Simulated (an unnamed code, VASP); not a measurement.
# GeH6CBr3N (CH3NH3GeBr3): VASP beside the unnamed code, part 2 of 2

One calculation is typed for both programs; each brings its own data sets. How far apart do they land? The cell is generated by rule, not measured, and may not be a known phase. The cell is taken from a series of runs on this material, whose earlier steps may have relaxed, scaled, displaced or heated it; both programs get it as it stands.

VASP 6.6.1 and the unnamed code.

So far: Set-up; VASP: dielectric response, PBEsol.

The structure was built from a prototype and need not be the compound's stable phase.

In doubt: the program warns that the response may not be converged on this k-mesh, which bears on dielectric and field responses.

**3. The unnamed code: dielectric response, PBEsol**

Level of this step: the unnamed code beside VASP: Kohn-Sham DFT, plane waves, PBEsol (unnamed code).

The unnamed code runs on its default PAW (the set named soft_2) files.

The same cell, functional and mesh now go to the unnamed code, which takes its cutoff from its data sets.

File input.yaml:

```yaml
crystal:
  lattice:
    - [5.5491456038, 0.3690801251, 0.0019814122]
    - [0.3690801251, 5.6436113835, -0.0495487783]
    - [0.0019814122, -0.0495487783, 5.5496881284]
  atoms:
    - { symbol: C, position: [0.9285284086, 0.9118907512, 1.0034534507] }
    - { symbol: "N", position: [0.0831890171, 0.1048511975, -0.0030436593] }
    - { symbol: H, position: [1.0461709627, 0.7402467279, 1.005384829] }
    - { symbol: H, position: [0.1931807646, 1.0898222514, 0.8435747825] }
    - { symbol: H, position: [0.8127927411, -0.0781405628, 0.8427623118] }
    - { symbol: H, position: [-0.0230126089, 0.2699994338, -0.0052505469] }
    - { symbol: H, position: [0.8160787674, -0.0660614239, 0.1669512405] }
    - { symbol: H, position: [0.195510254, 1.1009130436, 0.1477181839] }
    - { symbol: Ge, position: [0.5126670865, 0.5108398649, 0.4790207983] }
    - { symbol: Br, position: [0.5190946355, 0.474484955, 0.0186309937] }
    - { symbol: Br, position: [0.4386024672, -0.0291984139, 0.4964633399] }
    - { symbol: Br, position: [-0.0332494532, 0.4695164188, 0.5040208673] }
kpoints:
  mp_grid: { grid: [4, 4, 4] }
hamiltonian:
  xc: pbesol
scf:
  occupations: { method: fixed }
dielectric: {}
```

Run with:

```console
> dft run input.yaml --threads 3 --pin off --max-ram 92160MiB --backend cuda --devices 1 --max-vram 13GiB --events-out ev --progress --plain --runs-dir out
```

Numbers of over 12 decimals in the logs are rounded to 6 here.

Output:

```text
GPUs: using 1 of 1 available (devices: 1).
Engine: dft, x86_64-unknown-linux-gnu
Pseudopotentials: kind: paw
Pseudopotential: C, paw, valence charge 4, recommended cutoff 420 eV (normal), C.paw
Pseudopotential: N, paw, valence charge 5, recommended cutoff 420 eV (normal), N.paw
Pseudopotential: H, paw, valence charge 1, recommended cutoff 420 eV (normal), H.paw
Pseudopotential: Ge, paw, valence charge 14, recommended cutoff 420 eV (normal), Ge.paw
Pseudopotential: Br, paw, valence charge 7, recommended cutoff 420 eV (normal), Br.paw
Functional definition: PBEsol
  exchange = pbesol_x
  correlation = pbesol_c
device memory: the entry about to start is reckoned to put 2.4 GiB on a device that reports 58.2 GiB free (of which the cap on the GPU budget leaves the run 13.0 GiB)
GPU FFT provider: cuFFT
GPU libraries: cuBLAS 13.8.2, cuFFT 12.4.0, cuSOLVER 12.3.4
Crystal: 12 atoms, lattice volume = 173.031 Å³
Basis set: ecut = 420 eV, 3387 PW (Γ), exchange–correlation on 80×80×80 points (8 copies of the dense FFT grid, shifted against one another)
Bands: 37, of which v1, the nominal top of the filled ones, is band 25 counted from 1 (24 counted from 0)
Symmetry: 1 space group operations
k-points: 36 of 64 (time reversal used)
Non-local potential: C, projectors of the file, l = 0: 2, l = 1: 2, l = 2: 1
Non-local potential: N, projectors of the file, l = 0: 2, l = 1: 2, l = 2: 1
Non-local potential: H, projectors of the file, l = 0: 2, l = 1: 1
Non-local potential: Ge, projectors of the file, l = 0: 2, l = 1: 2, l = 2: 3, l = 3: 1
Non-local potential: Br, projectors of the file, l = 0: 2, l = 1: 2, l = 2: 2
PAW form: soft (Blöchl's): semilocal exchange-correlation on the pseudo side does not see the compensation charge
PAW frozen core: C, regenerated for the run's functional, and the local potential with it (the file was generated under x = pbe(κ = 0.804, μ = 0.219515), c = pbe(β = 0.066725))
PAW frozen core: N, regenerated for the run's functional, and the local potential with it (the file was generated under x = pbe(κ = 0.804, μ = 0.219515), c = pbe(β = 0.066725))
PAW frozen core: Ge, regenerated for the run's functional, and the local potential with it (the file was generated under x = pbe(κ = 0.804, μ = 0.219515), c = pbe(β = 0.066725))
PAW frozen core: Br, regenerated for the run's functional, and the local potential with it (the file was generated under x = pbe(κ = 0.804, μ = 0.219515), c = pbe(β = 0.066725))
PAW one-centre angular grid: C, 110 points (default); XC on 64 Gauss nodes
PAW one-centre angular grid: N, 110 points (default); XC on 64 Gauss nodes
PAW one-centre angular grid: H, 110 points (default); XC on 64 Gauss nodes
PAW one-centre angular grid: Ge, 590 points (default); XC on 64 Gauss nodes
PAW one-centre angular grid: Br, 110 points (default); XC on 64 Gauss nodes
Initial density: superposition of atomic densities (neutral atoms: chi_scale 0, normalization atom), corrected by the library's trained network
Initial wavefunctions: pseudopotential atomic-orbital guess
GPU buffer pool allocated for 64000 grid points (all kernels)
GPU transforms: local potential and band sums: pruned to the plane-wave sphere, on 40×40×40
Functional: x = pbesol(κ = 0.804, μ = 0.123457), c = pbesol(β = 0.046)
SCF iter   1: F=—  HF=-13187.333446 eV  |F-HF|=—  |Δ(HF+E_count)|=         —  Δρ=3.92e-3  dr2=2.05e-2  ethr=1.77e-3  ⟨swp⟩=5.8  Hψ=5152  notcnv=0  defer=358
preconditioner: auto → Resta (q_TF=auto, 2.218 Å⁻¹)  ε∞=2.9  [insulator: Δε(μ)=1.033 eV  Ē_g=12.488 eV  n_scr=26 (ndim 8)  ℏωp=17.4 eV  f_vac=0.035  ε∞_Penn≈2.9]
SCF iter   2: F=—  HF=-13187.330224 eV  |F-HF|=—  |Δ(HF+E_count)|=   3.22e-3  Δρ=2.02e-3  dr2=5.31e-3  ethr=4.10e-5  ⟨swp⟩=2.0  Hψ=2249  notcnv=0  defer=360
SCF iter   3: F=—  HF=-13187.329972 eV  |F-HF|=—  |Δ(HF+E_count)|=   2.52e-4  Δρ=5.33e-4  dr2=5.80e-4  ethr=1.06e-5  ⟨swp⟩=2.0  Hψ=1816  notcnv=0  defer=360
SCF iter   4: F=—  HF=-13187.329915 eV  |F-HF|=—  |Δ(HF+E_count)|=   5.71e-5  Δρ=1.45e-4  dr2=4.52e-5  ethr=1.16e-6  ⟨swp⟩=2.7  Hψ=2327  notcnv=0  defer=358
SCF iter   5: F=—  HF=-13187.330015 eV  |F-HF|=—  |Δ(HF+E_count)|=   1.00e-4  Δρ=5.90e-5  dr2=7.18e-6  ethr=9.04e-8  ⟨swp⟩=2.8  Hψ=2116  notcnv=0  defer=338
SCF iter   6: F=—  HF=-13187.329903 eV  |F-HF|=—  |Δ(HF+E_count)|=   1.11e-4  Δρ=1.74e-5  dr2=6.18e-7  ethr=1.44e-8  ⟨swp⟩=2.0  Hψ=1980  notcnv=0  defer=269
SCF iter   7: F=—  HF=-13187.329904 eV  |F-HF|=—  |Δ(HF+E_count)|=   8.49e-7  Δρ=5.86e-6  dr2=8.79e-8  ethr=1.24e-9  ⟨swp⟩=2.0  Hψ=1978  notcnv=0  defer=270
SCF iter   8: F=—  HF=-13187.329904 eV  |F-HF|=—  |Δ(HF+E_count)|=   1.24e-7  Δρ=3.44e-6  dr2=1.88e-8  ethr=1.76e-10  ⟨swp⟩=2.0  Hψ=1993  notcnv=0  defer=271
SCF iter   9: F=—  HF=-13187.329904 eV  |F-HF|=—  |Δ(HF+E_count)|=   6.37e-9  Δρ=9.74e-7  dr2=1.71e-9  ethr=3.77e-11  ⟨swp⟩=2.0  Hψ=1989  notcnv=0  defer=272
SCF iter  10: F=—  HF=-13187.329904 eV  |F-HF|=—  |Δ(HF+E_count)|=   1.40e-9  Δρ=2.18e-7  dr2=1.09e-10  ethr=3.42e-12  ⟨swp⟩=2.0  Hψ=1981  notcnv=0  defer=272
SCF iter  11: F=-13187.329904 eV  HF=-13187.329904 eV  |F-HF|=5.46e-12  |Δ(HF+E_count)|=  5.28e-11  Δρ=5.07e-8  dr2=5.21e-12  ethr=1.00e-12  ⟨swp⟩=11.9  Hψ=6696  notcnv=0
SCF 1 converged in 11 iterations: F = -13187.329904 eV  dr2 = 5.21e-12
[...]
── the response to a field inside a basis, on 8×8×8 k-points: an SCF that follows is theirs, and a resumed run solves both again ──
device memory: the entry about to start is reckoned to put 1.3 GiB on a device that reports 54.5 GiB free (of which the cap on the GPU budget leaves the run 12.9 GiB)
GPU FFT provider: cuFFT
GPU libraries: cuBLAS 13.8.2, cuFFT 12.4.0, cuSOLVER 12.3.4
Bands: 26, of which v1, the nominal top of the filled ones, is band 25 counted from 1 (24 counted from 0)
k-points: 256
Initial density: handed on by an earlier stage of this run
Initial wavefunctions: pseudopotential atomic-orbital guess (no wavefunctions were taken with the density)
GPU buffer pool allocated for 64000 grid points (all kernels)
GPU transforms: band sums: pruned to the plane-wave sphere, on 40×40×40
Eigensolver: Dense (256 Hₖ)
SCF iter   1: F=—  HF=-13187.326119 eV  |F-HF|=—  |Δ(HF+E_count)|=         —  Δρ=5.86e-4  dr2=4.13e-4  ethr=1.00e-1
preconditioner: auto → Resta (q_TF=auto, 2.218 Å⁻¹)  ε∞=4.6  [insulator: Δε(μ)=1.154 eV  Ē_g=9.183 eV  n_scr=26 (ndim 8)  ℏωp=17.4 eV  f_vac=0.030  ε∞_Penn≈4.6]
SCF iter   2: F=—  HF=-13187.326076 eV  |F-HF|=—  |Δ(HF+E_count)|=   4.35e-5  Δρ=3.00e-4  dr2=9.48e-5  ethr=8.26e-7
SCF iter   3: F=—  HF=-13187.326076 eV  |F-HF|=—  |Δ(HF+E_count)|=   4.27e-7  Δρ=4.14e-5  dr2=2.94e-6  ethr=1.90e-7
SCF iter   4: F=—  HF=-13187.326077 eV  |F-HF|=—  |Δ(HF+E_count)|=   5.90e-7  Δρ=1.43e-5  dr2=4.31e-7  ethr=5.88e-9
SCF iter   5: F=-13187.326077 eV  HF=-13187.326077 eV  |F-HF|=1.08e-8  |Δ(HF+E_count)|=   1.32e-7  Δρ=5.41e-6  dr2=7.05e-8  ethr=8.62e-10
SCF 1 converged in 5 iterations: F = -13187.326077 eV  dr2 = 7.05e-8
  greatest PAW one-centre occupation: 0.998 electrons in one spin orbital (limit 2), on the Ge atom at site 8 (counted from 0), in its partial waves of l = 2
device memory: the entry about to start is reckoned to put 0.1 GiB (of the 1.1 GiB reckoned in all, the device holds 1.0 GiB already) on a device that reports 46.8 GiB free (of which the cap on the GPU budget leaves the run 12.4 GiB)
device memory: the entry about to start is reckoned to put 6.9 GiB on a device that reports 48.8 GiB free (of which the cap on the GPU budget leaves the run 12.8 GiB)
DFPT response loops at Γ: preconditioner auto → Resta (q_TF=auto, 2.218 Å⁻¹)  ε∞=7.2 (no band partly filled); β = 1.00, the filter's whole step (`scf.mixing.beta` (0.50) is not read by the response loops at its default; to damp them type it under 1.00, their step now; it binds the ground state too); Broyden in place of MSR1
WARN: field response: inside a basis, on 8×8×8 points, no mesh in reach settles it: take ε∞, Z* and everything formed from them with what they may err, as stated (eps_inf_uncertainty, zstar_uncertainty_e), and compare with field_mesh: kpoints on a denser kpoints.mp_grid
SCF converged after 11 iterations
Free energy (F): -13187.329904 eV
Harris-Foulkes:  -13187.329904 eV  (|F-HF|=5.46e-12)
Internal energy: -13187.329904 eV  (E = F + TS)
E sigma→0 (E₀):  -13187.329904 eV
Fermi energy:    3.597042 eV
--- Per-component energies (eV) ---
  E_band       = -371.359774
  E_kinetic    = 813.908675
  E_local      = -4294.912781  (includes V_loc(G=0)·N_el)
  E_nonlocal   = 709.817115
  E_hartree    = 1672.593601
  E_xc         = -1017.735211
  E_vxc        = -577.486908  (∫ρ·V_xc dr)
  E_paw        = -8803.569260  (= ΣΔE_a)
  E_vpaw       = -367.865915  (= ΣTr[D̂ρ^β])
  E_aug_tail   = -0.007175  (compensation charges beyond the density's cutoff)
  E_ewald      = -2268.668815
  E_core_change = 1.243947  (= ΣΔE_core)
  E_smearing   = -0.000000  (= −TS)
  E_closure    = 0.000000  (closes the sum)
  Σ components = -13187.329904   (vs F -13187.329904, Δ=0.00e0)
--- Band table (eV; the first three rows and the last of 36) ---
  k-point 0: bands = [... 21 lower, 1.2009, 1.2363, 1.3345, 1.5755, 6.9138, 7.5589, 8.0711, 8.3030, ... 8 higher]
  k-point 1: bands = [... 21 lower, 1.0271, 1.1233, 1.5193, 1.5489, 7.1455, 7.4551, 7.5411, 8.3684, ... 8 higher]
  k-point 2: bands = [... 21 lower, 1.0358, 1.3478, 1.4886, 2.0165, 5.5437, 7.4171, 8.4369, 8.5360, ... 8 higher]
  k-point 35: bands = [... 21 lower, 1.4919, 1.7498, 1.7681, 3.5970, 4.6332, 4.7744, 5.0306, 8.1260, ... 8 higher]
--- Dielectric response (ions clamped): 3 representative field directions + reference, inside a basis on a mesh of 512 k-points (Σ response iterations 18) ---
  ε∞ (high-frequency dielectric tensor):
        5.604272     0.048495     0.037666
        0.048495     5.322394     0.004649
        0.037666     0.004649     5.918655
  Born effective charges Z* (e; rows j = field, columns β = displacement):
    site 0:
         0.14458    0.28074   -0.01813
         0.28138    0.29580   -0.01686
        -0.00940   -0.01982   -0.05632
    site 1:
        -0.76159    0.08628    0.03985
         0.10176   -0.53223    0.01219
         0.05092   -0.02327   -0.87883
    site 2:
         0.15571   -0.03991    0.00906
         0.01904    0.00746   -0.00074
         0.02527   -0.00619    0.18839
    site 3:
         0.52759   -0.13731   -0.36978
        -0.17862    0.30527    0.18903
        -0.33777    0.09928    0.85093
    site 4:
         0.11273   -0.01534    0.01629
        -0.04386    0.10837    0.04324
         0.01225    0.06370    0.12870
    site 5:
         0.56168   -0.26444   -0.00852
        -0.23304    0.41978   -0.00396
        -0.06763    0.01941    0.42948
    site 6:
         0.13128   -0.01403   -0.02300
        -0.03279    0.10938   -0.04765
        -0.03928   -0.05417    0.07102
    site 7:
[...]
site 8:
[...]
site 9:
[...]
0.08241   -0.53058   -0.12976
         0.09164   -0.14226   -3.98792
    site 10:
        -0.62393    0.29873    0.01869
         0.16422   -3.36877   -0.02486
         0.03230   -0.05293   -0.77089
    site 11:
        -3.69777    0.01514   -0.07622
         0.12711   -0.42106    0.00029
        -0.15584   -0.00248   -0.63740
  Z* charge neutrality: 1.063e-2 e pre-enforcement
  solved inside a basis spanned on kpoints, on 8×8×8 k-points transformed towards the longest dipole, which do not settle them: ε∞ is read to err by 6.2e-2, Z* by 1.3e-1 e (field_mesh: kpoints solves on kpoints); Z* is corrected for what the basis lacks
```

Run time: 96 s. Hardware: 1 × NVIDIA H100 80GB HBM3 (shared by up to 6 runs) with 3 threads of AMD EPYC 7R13 (Zen 3), shared host; peak memory 6.7 GiB.

Reading the cycles: dr2 is the Hartree energy of the density residual (eV), the measure of convergence; HF is the Harris–Foulkes estimate of the energy, which meets the free energy F at convergence.

**4. Differences**

Known differences besides the potentials themselves: fixed occupations in the unnamed code, narrow Gaussian smearing in VASP; VASP's response is taken on the typed mesh, the unnamed code refines its own for the field response alone; the cutoff is 420 eV in the unnamed code and 520 eV in VASP; the unnamed code makes its cores anew for this functional, VASP keeps those of its PBE data sets. Total energies have different zeros and are not compared.

The two programs side by side:

```
                                      quantity  unnamed  VASP  difference
                                         ε∞ xx    5.60   7.45    -24.74 %
                                         ε∞ yy    5.32   7.09    -24.96 %
                                         ε∞ zz    5.92   8.55    -30.75 %
  Born charge of C1 (mean of the diagonal) (e)    0.13   0.21       -0.08
  Born charge of N2 (mean of the diagonal) (e)   -0.72  -0.64       -0.09
  Born charge of H3 (mean of the diagonal) (e)    0.12   0.19       -0.08
 Born charge of Ge9 (mean of the diagonal) (e)    3.63   3.43       +0.20
Born charge of Br10 (mean of the diagonal) (e)   -1.74  -2.00       +0.26
```

**5. Outcome**

```
difference in ε∞ zz (dielectric response, PBEsol) : -31 %
```

The difference in ε∞ zz is -31 % (dielectric response, PBEsol), beyond the 5 % picked in this series as the mark of a large difference. What causes the difference of the dielectric response, PBEsol pair stays open here. Such differences can come from data sets, numerical settings and the points named under the comparisons, not from the functional's error against experiment.

**Going back: too coarse a k mesh for the dielectric tensor**

The run discussed here is from an earlier part, so its input isn't shown above.

The dielectric tensor of VASP's dielectric run of GeH6CBr3N at PBEsol comes from a 4×4×4 mesh. It converges far more slowly with the k mesh than the energy does, because the transitions with the least energy weigh most and often lie in a small part of the zone. Only denser meshes can show how much.

The rerun has a denser mesh. Changes to INCAR:

```diff
-KPAR = 2
```

KPOINTS:

```
Automatic mesh
0
Gamma
12 12 12
0 0 0
```

VASP rounds the bands to 40 for these ranks. The runs of the test:

| run | k mesh | ε∞ xx | ε∞ yy | ε∞ zz |
| --- | --- | --- | --- | --- |
| first run | 4×4×4 | 7.446 | 7.093 | 8.547 |
| the same again | 4×4×4 | 7.446 | 7.093 | 8.547 |
| test | 6×6×6 | 6.152 | 5.793 | 6.744 |
| test | 8×8×8 | 5.788 | 5.473 | 6.228 |
| rerun | 12×12×12 | 5.646 | 5.354 | 5.997 |

The series hasn't fully settled: in its last step ε∞ xx goes from 5.788 to 5.646 (-2.5 %) and ε∞ yy goes from 5.473 to 5.354 (-2.2 %), so the rerun's values aren't final. The first run was on 2 MPI ranks of Intel Xeon 6975P-C (Granite Rapids), shared host. The new runs used another build of VASP 6.6.1, and the rerun was on 8 MPI ranks of AMD EPYC (Zen 3) in a virtual machine, shared host.

ε∞ xx goes from 7.446 to 5.646 (-24.2 %), ε∞ yy goes from 7.093 to 5.354 (-24.5 %) and ε∞ zz goes from 8.547 to 5.997 (-29.8 %). The new values replace the first ones. Whatever else rests on the first run is still printed as it gave it, and may be off too.

Beside the unnamed code, whose run is unchanged and keeps its own mesh (differences are the unnamed code less VASP):

| quantity | unnamed code | VASP, first | VASP, rerun | difference, first | difference, rerun |
| --- | --- | --- | --- | --- | --- |
| ε∞ xx | 5.604 | 7.446 | 5.646 | -1.842 | -0.041 |
| ε∞ yy | 5.322 | 7.093 | 5.354 | -1.770 | -0.031 |
| ε∞ zz | 5.919 | 8.547 | 5.997 | -2.628 | -0.078 |
| mean Born charge of the first C (e) | 0.128 | 0.208 | 0.131 | -0.080 | -0.003 |
| mean Born charge of the first N (e) | -0.724 | -0.639 | -0.718 | -0.085 | -0.006 |
| mean Born charge of the first H (e) | 0.117 | 0.194 | 0.117 | -0.077 | 0.000 |
| mean Born charge of the first Ge (e) | 3.625 | 3.429 | 3.625 | +0.196 | 0.000 |
| mean Born charge of the first Br (e) | -1.737 | -1.997 | -1.741 | +0.260 | +0.004 |

The rerun lies closer to the unnamed code in every row, so VASP's set-up was at least part of the first difference there.

[Lines on the potential files, build, host, timing and source positions are cut from VASP's logs without a mark.]

[Logs are printed without paths, hosts, clocks, repeated set-up lines and the standing remarks that a program may print on its own settings, such as how far it seeks lower states.]

[Hosts, paths, dates, database ids (printed as entryN), source tags and the programs' standing remarks are cut or masked in the printed files.]
